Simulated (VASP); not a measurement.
# B2O: B into a neighbouring B vacancy, part 5 of 5

How hard is this move in B2O: B into a neighbouring B vacancy? Both ends are relaxed first, then a band of images between them. The start is a cell from a database of measured crystal structures.

VASP 6.6.1; PBE; plane waves and PAW (O, B).

So far. Step 3 (Relax the start): B moved by 0.96 Å, so this state is no longer the site that was set up, and the path will join the minima actually found. Step 5 (Going on with the relaxation): The run ended after 32 ionic steps, 1.111 eV below its first step, once the forces on the free atoms met EDIFFG = -0.05.

## Step 6: Nudged elastic band

Images on a straight line between the ends relax across the path, while springs keep them spaced along it.

Contents of INCAR:

```
SYSTEM = B15O8
PREC = Normal
ENCUT = 400
EDIFF = 1E-05
NELM = 120
ISMEAR = 1
SIGMA = 0.15
LREAL = Auto
ALGO = Fast
GGA = PE
NBANDS = 69
LWAVE = .FALSE.
LCHARG = .FALSE.
IMAGES = 3
SPRING = -5
IBRION = 3
POTIM = 0.15
NSW = 60
EDIFFG = -0.05
ISYM = 0
ISIF = 0
SMASS = 1
```

Contents of POSCAR:

```
B15O8
1.0
    5.1655771848      0.0000000000      0.0000000000
   -2.5827885924      4.4735210672      0.0000000000
    0.0000000000      0.0000000000      8.8289920013
O B
8 15
Direct
    0.1659691308      0.3342406832      0.6592885940
    0.1664107086      0.8344646303      0.6624438112
    0.6666674556      0.3351207851      0.6607204817
    0.6667009115      0.8341111358      0.6606788621
    0.3331320376      0.1674293100      0.3423766676
    0.3331795860      0.6680383445      0.3423642913
    0.8336752689      0.1680220149      0.3425735329
    0.8332007566      0.6677530013      0.3407708183
    0.3314200764      0.9125079446      0.0126377840
    0.6516111841      0.2389474004      0.9983951623
    0.6520545188      0.9063979145      0.9982463708
    0.2973135466      0.2291971530      0.0019240648
    0.2975847998      0.5618835202      0.0014063467
    0.9750509032      0.2343638966      0.9763369171
    0.6179760221      0.5557795063      0.0125510293
    0.9996252454      0.0001424186      0.5992912611
    0.9996823423      0.5018534273      0.5993156831
    0.4996424405      0.0009983021      0.5998840343
    0.5004302203      0.5013739820      0.5987820119
    0.9998589129      0.0002739168      0.4030678362
    0.9998593252      0.5018817306      0.4030763967
    0.4996922278      0.0009877686      0.4037486161
    0.5003259880      0.5013264290      0.4029198711
```

Contents of KPOINTS:

```
Automatic mesh
0
Gamma
4 4 2
0 0 0
```

Contents of 00/POSCAR:

```
B15O8
1.0
    5.1655771848      0.0000000000      0.0000000000
   -2.5827885924      4.4735210672      0.0000000000
    0.0000000000      0.0000000000      8.8289920013
O B
8 15
Direct
    0.1659691308      0.3342406832      0.6592885940
    0.1664107086      0.8344646303      0.6624438112
    0.6666674556      0.3351207851      0.6607204817
    0.6667009115      0.8341111358      0.6606788621
    0.3331320376      0.1674293100      0.3423766676
    0.3331795860      0.6680383445      0.3423642913
    0.8336752689      0.1680220149      0.3425735329
    0.8332007566      0.6677530013      0.3407708183
    0.3314200764      0.9125079446      0.0126377840
    0.6516111841      0.2389474004      0.9983951623
    0.6520545188      0.9063979145      0.9982463708
    0.2973135466      0.2291971530      0.0019240648
    0.2975847998      0.5618835202      0.0014063467
    0.9750509032      0.2343638966      0.9763369171
    0.6179760221      0.5557795063      0.0125510293
    0.9996252454      0.0001424186      0.5992912611
    0.9996823423      0.5018534273      0.5993156831
    0.4996424405      0.0009983021      0.5998840343
    0.5004302203      0.5013739820      0.5987820119
    0.9998589129      0.0002739168      0.4030678362
    0.9998593252      0.5018817306      0.4030763967
    0.4996922278      0.0009877686      0.4037486161
    0.5003259880      0.5013264290      0.4029198711
```

Contents of 01/POSCAR:

```
B15O8
1.0
    5.1655771848      0.0000000000      0.0000000000
   -2.5827885924      4.4735210672      0.0000000000
    0.0000000000      0.0000000000      8.8289920013
O B
8 15
Direct
    0.1661799374      0.3340811596      0.6586696193
    0.1664901767      0.8342835302      0.6611124771
    0.6666605728      0.3347646639      0.6597384842
    0.6666995191      0.8340118424      0.6604616216
    0.3331796144      0.1672757532      0.3417779426
    0.3332052311      0.6677387595      0.3417504405
    0.8335683332      0.1676879457      0.3412918604
    0.8332757899      0.6675639252      0.3405597844
    0.3086159391      0.9282852178      0.0078558492
    0.6325455924      0.2547623610      0.9916588091
    0.6276257380      0.8307602922      1.0054374798
    0.2809696621      0.2474617938     -0.0056438675
    0.2856806812      0.5841804308      0.0063681176
    0.9628486754      0.2627219684      0.9744864973
    0.6899318751      0.5795977753      0.0147853619
    0.9995083610      0.0001060793      0.5986290240
    0.9997638751      0.5014676022      0.5984438670
    0.4999005146      0.0007400940      0.5990810532
    0.5004233640      0.5012958447      0.5982534460
    0.9997232649      0.0002963851      0.4024014554
    0.9998205652      0.5013021290      0.4023343473
    0.4999614496      0.0008322236      0.4029017678
    0.5002665740      0.5011295578      0.4024465025
```

Contents of 02/POSCAR:

```
B15O8
1.0
    5.1655771848      0.0000000000      0.0000000000
   -2.5827885924      4.4735210672      0.0000000000
    0.0000000000      0.0000000000      8.8289920013
O B
8 15
Direct
    0.1663907441      0.3339216361      0.6580506446
    0.1665696448      0.8341024301      0.6597811430
    0.6666536900      0.3344085428      0.6587564868
    0.6666981267      0.8339125489      0.6602443811
    0.3332271913      0.1671221964      0.3411792175
    0.3332308763      0.6674391746      0.3411365897
    0.8334613974      0.1673538764      0.3400101878
    0.8333508231      0.6673748490      0.3403487504
    0.2858118018      0.9440624910      0.0030739144
    0.6134800008      0.2705773215      0.9849224558
    0.6031969572      0.7551226699      1.0126285888
    0.2646257776      0.2657264345     -0.0132117997
    0.2737765626      0.6064773415      0.0113298886
    0.9506464476      0.2910800402      0.9726360775
    0.7618877280      0.6034160444      0.0170196946
    0.9993914767      0.0000697400      0.5979667870
    0.9998454080      0.5010817772      0.5975720508
    0.5001585886      0.0004818860      0.5982780721
    0.5004165076      0.5012177074      0.5977248800
    0.9995876169      0.0003188533      0.4017350747
    0.9997818053      0.5007225275      0.4015922978
    0.5002306713      0.0006766787      0.4020549194
    0.5002071600      0.5009326866      0.4019731339
```

Contents of 03/POSCAR:

```
B15O8
1.0
    5.1655771848      0.0000000000      0.0000000000
   -2.5827885924      4.4735210672      0.0000000000
    0.0000000000      0.0000000000      8.8289920013
O B
8 15
Direct
    0.1666015508      0.3337621125      0.6574316700
    0.1666491129      0.8339213300      0.6584498088
    0.6666468072      0.3340524216      0.6577744893
    0.6666967342      0.8338132554      0.6600271406
    0.3332747682      0.1669686396      0.3405804924
    0.3332565214      0.6671395897      0.3405227389
    0.8333544616      0.1670198072      0.3387285153
    0.8334258564      0.6671857729      0.3401377165
    0.2630076645      0.9598397642     -0.0017080204
    0.5944144091      0.2863922820      0.9781861026
    0.5787681763      0.6794850476      1.0198196979
    0.2482818930      0.2839910752     -0.0207797320
    0.2618724440      0.6287742521      0.0162916595
    0.9384442197      0.3194381120      0.9707856577
    0.8338435810      0.6272343134      0.0192540272
    0.9992745924      0.0000334006      0.5973045500
    0.9999269408      0.5006959522      0.5967002346
    0.5004166627      0.0002236779      0.5974750910
    0.5004096512      0.5011395701      0.5971963141
    0.9994519689      0.0003413216      0.4010686940
    0.9997430454      0.5001429260      0.4008502484
    0.5004998930      0.0005211338      0.4012080710
    0.5001477459      0.5007358154      0.4014997653
```

Contents of 04/POSCAR:

```
B15O8
1.0
    5.1655771848      0.0000000000      0.0000000000
   -2.5827885924      4.4735210672      0.0000000000
    0.0000000000      0.0000000000      8.8289920013
O B
8 15
Direct
    0.1668123574      0.3336025889      0.6568126953
    0.1667285810      0.8337402299      0.6571184747
    0.6666399244      0.3336963004      0.6567924918
    0.6666953418      0.8337139620      0.6598099001
    0.3333223450      0.1668150828      0.3399817674
    0.3332821665      0.6668400047      0.3399088881
    0.8332475259      0.1666857380      0.3374468428
    0.8335008896      0.6669966968      0.3399266826
    0.2402035272      0.9756170374     -0.0064899552
    0.5753488174      0.3022072426      0.9714497494
    0.5543393955      0.6038474253      1.0270108069
    0.2319380085      0.3022557160     -0.0283476643
    0.2499683254      0.6510711628      0.0212534305
    0.9262419919      0.3477961838      0.9689352379
    0.9057994340      0.6510525825      0.0214883598
    0.9991577080     -0.0000029387      0.5966423129
    1.0000084736      0.5003101271      0.5958284185
    0.5006747368     -0.0000345302      0.5966721099
    0.5004027949      0.5010614328      0.5966677481
    0.9993163209      0.0003637898      0.4004023132
    0.9997042854      0.4995633244      0.4001081990
    0.5007691148      0.0003655888      0.4003612227
    0.5000883319      0.5005389442      0.4010263967
```

Potentials, in the order of the species: O and B (PBE family, release 64).

The run is started by

```console
> mpirun -np 3 vasp_std
```

The log of the run:

```text
[banner, memory and clock lines left out]
running    3 mpi-ranks, on    1 nodes
 each image running on    1 cores
[...]
01/POSCAR found :  2 types and      23 ions
 LDA part: xc-table for (Slater+PW92), standard interpolation
[...]
00/POSCAR found :  2 types and      23 ions
[...]
04/POSCAR found :  2 types and      23 ions
 POSCAR, INCAR and KPOINTS ok, starting setup
[...]
entering main loop
       N       E                     dE             d eps       ncg     rms          rms(c)
DAV:   1     0.335285019312E+03    0.33529E+03   -0.40214E+04  2760   0.102E+03
DAV:   2    -0.138716427559E+03   -0.47400E+03   -0.45060E+03  3410   0.252E+02
DAV:   3    -0.166846812458E+03   -0.28130E+02   -0.27829E+02  3440   0.600E+01
DAV:   4    -0.167249547795E+03   -0.40274E+00   -0.40130E+00  3432   0.736E+00
[...]
RMM:  12    -0.158202294708E+03    0.91215E-04   -0.10696E-03  2786   0.860E-02    0.240E-02
RMM:  13    -0.158202329601E+03   -0.34893E-04   -0.43066E-04  2802   0.554E-02    0.157E-02
RMM:  14    -0.158202329138E+03    0.46271E-06   -0.74874E-05  2348   0.218E-02
   1 F= -.15820233E+03 E0= -.15819985E+03  d E =-.158202E+03
[... from here on, the cycles between the ionic steps are left out ...]
   2 F= -.15852841E+03 E0= -.15852770E+03  d E =-.326079E+00
   6 F= -.15880911E+03 E0= -.15880838E+03  d E =-.312513E-01
  11 F= -.15890536E+03 E0= -.15890414E+03  d E =-.105443E-01
  16 F= -.15893599E+03 E0= -.15893304E+03  d E =-.544035E-02
  21 F= -.15896260E+03 E0= -.15896032E+03  d E =-.434596E-02
  26 F= -.15899581E+03 E0= -.15899311E+03  d E =-.966251E-02
  31 F= -.15913326E+03 E0= -.15913150E+03  d E =-.494203E-01
  36 F= -.15985897E+03 E0= -.15985645E+03  d E =-.234224E+00
  41 F= -.16046391E+03 E0= -.16046106E+03  d E =0.450017E-01
  46 F= -.16056228E+03 E0= -.16056174E+03  d E =-.135329E-01
  51 F= -.16057775E+03 E0= -.16057846E+03  d E =-.319179E-03
  56 F= -.16057766E+03 E0= -.16057860E+03  d E =0.396659E-04
  59 F= -.16057767E+03 E0= -.16057861E+03  d E =-.200126E-04
  60 F= -.16057769E+03 E0= -.16057862E+03  d E =-.206329E-04
damped:  g(F)=  0.160E-02 g(S)=  0.000E+00 dE (1.order)=-0.331E-02
```

Elapsed: 52 min, on 3 MPI ranks of AMD EPYC 7R43, shared host; peak memory 0.67 GiB.

Parts of OUTCAR (step 6):

```text
  tangential force (eV/A)         0.316523
  left and right image   0.056201  1.858245 A

  tangential force (eV/A)         0.284354
  left and right image   0.046469  1.860390 A

 k-point     1 :       0.0000    0.0000    0.0000
  band No.  band energies     occupation
    ...
     41       1.4955      2.00000
     42       1.4973      2.00000
     43       1.5146      2.00000
     44       2.8866      2.00000
     45       4.8601      1.44293
     46       5.5044     -0.00000
     47       5.9496     -0.00000
     48       6.2370     -0.00000
     49       6.3538     -0.00000
     50       7.0665     -0.00000
    ...

 POSITION                                       TOTAL-FORCE (eV/Angst)
 -----------------------------------------------------------------------------------
     -0.00582      1.49456      5.81847        -0.000489     -0.001149     -0.003180
     -1.29539      3.73236      5.84682         0.000482     -0.001714     -0.000556
      2.57847      1.49850      5.83207         0.000628     -0.001393      0.002167
      1.28978      3.73065      5.83186        -0.000069     -0.002116      0.002165
      1.28856      0.74873      3.02160         0.000331      0.000641      0.002329
     -0.00416      2.98799      3.02156         0.000140     -0.000760      0.002509
      3.87262      0.75118      3.02284         0.000227     -0.000216      0.000123
      2.57942      2.98681      3.00653         0.000028     -0.000081     -0.002551
     -0.65506      4.09075      0.11118         0.001879      0.001031      0.009012
      2.73857      1.07798      8.81373         0.003248      0.004671      0.006776
      1.01602      4.06309     -0.01635        -0.000219      0.000883      0.005513
      0.93335      1.03364      8.84285         0.001548     -0.001180     -0.006694
      0.07405      2.52167      0.01116        -0.002379     -0.000091      0.003666
      4.42047      1.05671      8.61633         0.000800      0.002790     -0.008170
[...]
-----------------------------------------------------------------------------------
    total drift:                               -0.013881     -0.008987     -0.022147

  FREE ENERGIE OF THE ION-ELECTRON SYSTEM (eV)
  ---------------------------------------------------
  free  energy   TOTEN  =      -160.5776949358 eV

  energy  without entropy=     -160.5804753249  energy(sigma->0) =     -160.57862173

  tangential force (eV/A)         0.257929
  left and right image   0.037764  1.862607 A

[... 5 parts as in an earlier step ...]

[... 10 further parts left out ...]
[key lines of the parts left out:]
E-fermi :   4.9010
```

CONTCAR:

```
B15O8
   1.00000000000000
     5.1655771848000001    0.0000000000000000    0.0000000000000000
    -2.5827885924000000    4.4735210672000001    0.0000000000000000
     0.0000000000000000    0.0000000000000000    8.8289920012999996
  O               B
     8    15
Direct
     0.1659191906740834    0.3340904141622265    0.6590186224044969
     0.1663888043494649    0.8343233098696473    0.6622294906572810
     0.6666490109907992    0.3349717704678861    0.6605589499007847
     0.6666580564587239    0.8339404944699941    0.6605349660110756
     0.3331360576224854    0.1673696108061131    0.3422362741001146
     0.3331600544760127    0.6679288593650268    0.3422320432204001
     0.8336563647649402    0.1679176878802619    0.3423764704477306
     0.8331805984966588    0.6676641561485372    0.3405295559554938
     0.3304044258383386    0.9144354192401224    0.0125924996859261
     0.6506418684875794    0.2409681781388701    0.9982708518258249
     0.6508183649144939    0.9082540377380607   -0.0018522773966160
     0.2962138587749742    0.2310565270011563    1.0015697971974129
     0.2961786830616856    0.5636879788069190    0.0012645165477601
     0.9738622654885393    0.2362132706234772    0.9759133624200936
     0.6166190239343481    0.5576100538567047    0.0122289046234257
     0.9995394445931275    0.0000249523013809    0.5990657994003618
     0.9995761222625406    0.5017846693870343    0.5990770854805196
     0.4996250367570095    0.0009412418319545    0.5997182109774333
     0.5004348146465191    0.5013193207729959    0.5985871495417425
     0.9998033400577850    0.0001517995193097    0.4028624580232737
     0.9997941252440076    0.5018062708209032    0.4028653377531144
     0.4997119513037576    0.0009367505343700    0.4035901465543248
     0.5003559777268276    0.5012516192765606    0.4027350873837381
```

The band used up its steps before its forces met the threshold, so no barrier is taken from it.

## Step 7: What came out

```json
{"result": "none"}
```

What this shows: The session ends without its result: «nudged elastic band» used up its steps.

## Converging the band

The elastic band in step 6 stopped after 60 ionic steps without meeting its force threshold of 0.05 eV/Å, because NSW = 60 allowed no more. The sign is a missing line: its log doesn't end with «reached required accuracy». So its path isn't yet the one of least energy.

The first run and the new tries:

| run | outcome | wall time |
| --- | --- | --- |
| first run | not converged after 60 ionic steps | 52 min |
| more ionic steps | converged after 118 ionic steps | 17 min |

The first run was on 3 MPI ranks of AMD EPYC 7R43 (Zen 3), shared host. The rerun used another build of VASP 6.6.1, on 15 MPI ranks of AMD EPYC (Zen 4) in a virtual machine, shared host. The input that worked differs from the first in these lines:

```diff
-NSW = 60
+NSW = 300
+KPAR = 5
```

KPAR shares the k points among the ranks. Started by `mpirun -np 15 vasp_std`, it ends with:

```text
RMM:   2    -0.160558835377E+03   -0.38998E-06   -0.14926E-05  1686   0.142E-02
 117 F= -.16055884E+03 E0= -.16055804E+03  d E =-.304361E-04
damped:  g(F)=  0.227E-03 g(S)=  0.000E+00 dE (1.order)=-0.467E-03
 bond charge predicted
       N       E                     dE             d eps       ncg     rms          rms(c)
DAV:   1    -0.160558863054E+03   -0.28067E-04   -0.86824E-04  2784   0.104E-01    0.859E-03
RMM:   2    -0.160558863391E+03   -0.33729E-06   -0.13697E-05  1664   0.136E-02
 118 F= -.16055886E+03 E0= -.16055807E+03  d E =-.280143E-04
damped:  g(F)=  0.204E-03 g(S)=  0.000E+00 dE (1.order)=-0.419E-03
 reached required accuracy - stopping structural energy minimisation
```

The images between the ends now lie at +0.021, +1.466 and +0.003 eV from the start, where the unfinished band had 0.000, +0.088 and +0.011 eV.

[Lines on the potential files, build, host, timing and source positions are cut from VASP's logs without a mark.]

[Logs are printed without paths, hosts, clocks, repeated set-up lines and the standing remarks that a program may print on its own settings, such as how far it seeks lower states.]

[Hosts, paths, dates, database ids (printed as entryN), source tags and the programs' standing remarks are cut or masked in the printed files.]

[Runs that stopped without an error message from VASP are left out.]
